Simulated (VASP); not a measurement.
Set up this calculation in VASP 6.6.1, as the native input.

```
Task                   : single point
Functional             : PBE
Potentials or basis    : VASP PAW PBE potentials, release 64 (Ba_sv, O_h, Al, Na_sv)
Cutoff                 : 1000 eV
k mesh                 : 1 × 1 × 1
Occupations            : fermi-dirac, width 0.05 eV
Spin                   : no spin polarisation
Dipole correction      : no
Further INCAR settings : LREAL = Auto; ALGO = Normal; EDIFF = 1e-06; NBANDS = 92; ISYM = 0
```

The structure of Ba5Na4Al2O10 lies in POSCAR:

```
Ba5Na4Al2O10
1.0
    6.9327090000     -0.0765500000      0.0671430000
   -0.0765500000      7.2143380000     -0.0554530000
    0.0671430000     -0.0554530000      6.7389310000
Ba O Al Na
5 10 2 4
Direct
    0.7309021450      0.9132770476      0.2578895658
    0.4259670473      0.6333730872      0.8962680776
    0.9548317638      0.6651128948      0.8294927246
    0.4423970859      0.0850734556      0.6621853987
    0.9496725659      0.1282396717      0.6815483657
    0.1985484926      0.0921512595      0.3745774994
    0.7026230720      0.4089171520      0.8545390154
    0.1101710056      0.4541491623      0.5706268133
    0.4538124029      0.5548737142      0.2906818731
    0.2561533022      0.7875642147      0.6247075237
    0.7053327322      0.8278392188      0.6620870599
    0.6918673165      0.1959221830      0.4060448795
    0.4041472309      0.9516853498      0.0497053836
    0.0966606414      0.7074861359      0.2223458206
    0.9902318943      0.0310093563      0.0339156792
    0.1803211840      0.9535196703      0.1683516601
    0.2337009033      0.6201260943      0.4277035145
    0.7392225533      0.4467207752      0.1605175045
    0.0268331063      0.3097601046      0.2882805109
    0.4109254681      0.2516174483      0.2129726768
    0.6715570131      0.5070529977      0.5374284523
```

These files were run (other wordings do the same):

INCAR

```
SYSTEM = Ba5Na4Al2O10
ALGO = Normal
EDIFF = 1E-6
ENCUT = 1000
GGA = PE
GGA_COMPAT = .False.
ISIF = 2
ISMEAR = -1
ISYM = 0
LASPH = .True.
LCHARG = .False.
LREAL = Auto
LWAVE = .False.
NBANDS = 92
NELM = 120
PREC = Accurate
SIGMA = 0.05
```

KPOINTS

```
k-points
0
Gamma
  1 1 1
  0 0 0
```

Potentials or basis: VASP PAW PBE potentials, release 64 (Ba_sv, O_h, Al, Na_sv).

Launch:

```sh
$ cat potpaw_PBE.64/Ba_sv/POTCAR potpaw_PBE.64/O_h/POTCAR potpaw_PBE.64/Al/POTCAR potpaw_PBE.64/Na_sv/POTCAR > POTCAR
$ mpirun -np 1 vasp_gam > vasp.out
```

Results of the run:

The pressure is 9.4 GPa and the largest force is 1.999 eV/Å.

Caveat: the k points lie up to 0.93 Å⁻¹ apart, too coarse for converged energies, forces and pressures; the atoms stand as in a frame of molecular dynamics.

It took 120 s on 1 thread of Intel(R) Xeon(R) Platinum 8488C (Sapphire Rapids), with other jobs on the host, peak memory 0.79 GiB.

A closer look at the VASP input:

A setting needs another look in the VASP run above. LREAL = Auto evaluates the projectors on a real-space grid. That approximation is meant to save time in large cells, and LREAL = .FALSE. avoids its error.

The run was repeated with this line in the INCAR, all else as before:

```
LREAL = .FALSE.
```

|  | first run | second run |
| --- | --- | --- |
| energy per atom, σ → 0 (eV) | -5.5022 | -5.4983 |
| pressure (GPa) | 9.45 | 10.02 |
| largest force on an atom (eV/Å) | 1.999 | 2.003 |

With the change the pressure rises by 0.57 GPa and the energy per atom rises by 0.0039 eV. As far as this setting goes, the second run's values are the better ones. The other settings and the input cell are as before, and weren't tested.

Both runs used VASP 6.6.1, the later one in a build with local bug fixes that don't change this comparison. The second took 134 s on one core of an Intel Xeon 6975P-C, on a shared host.
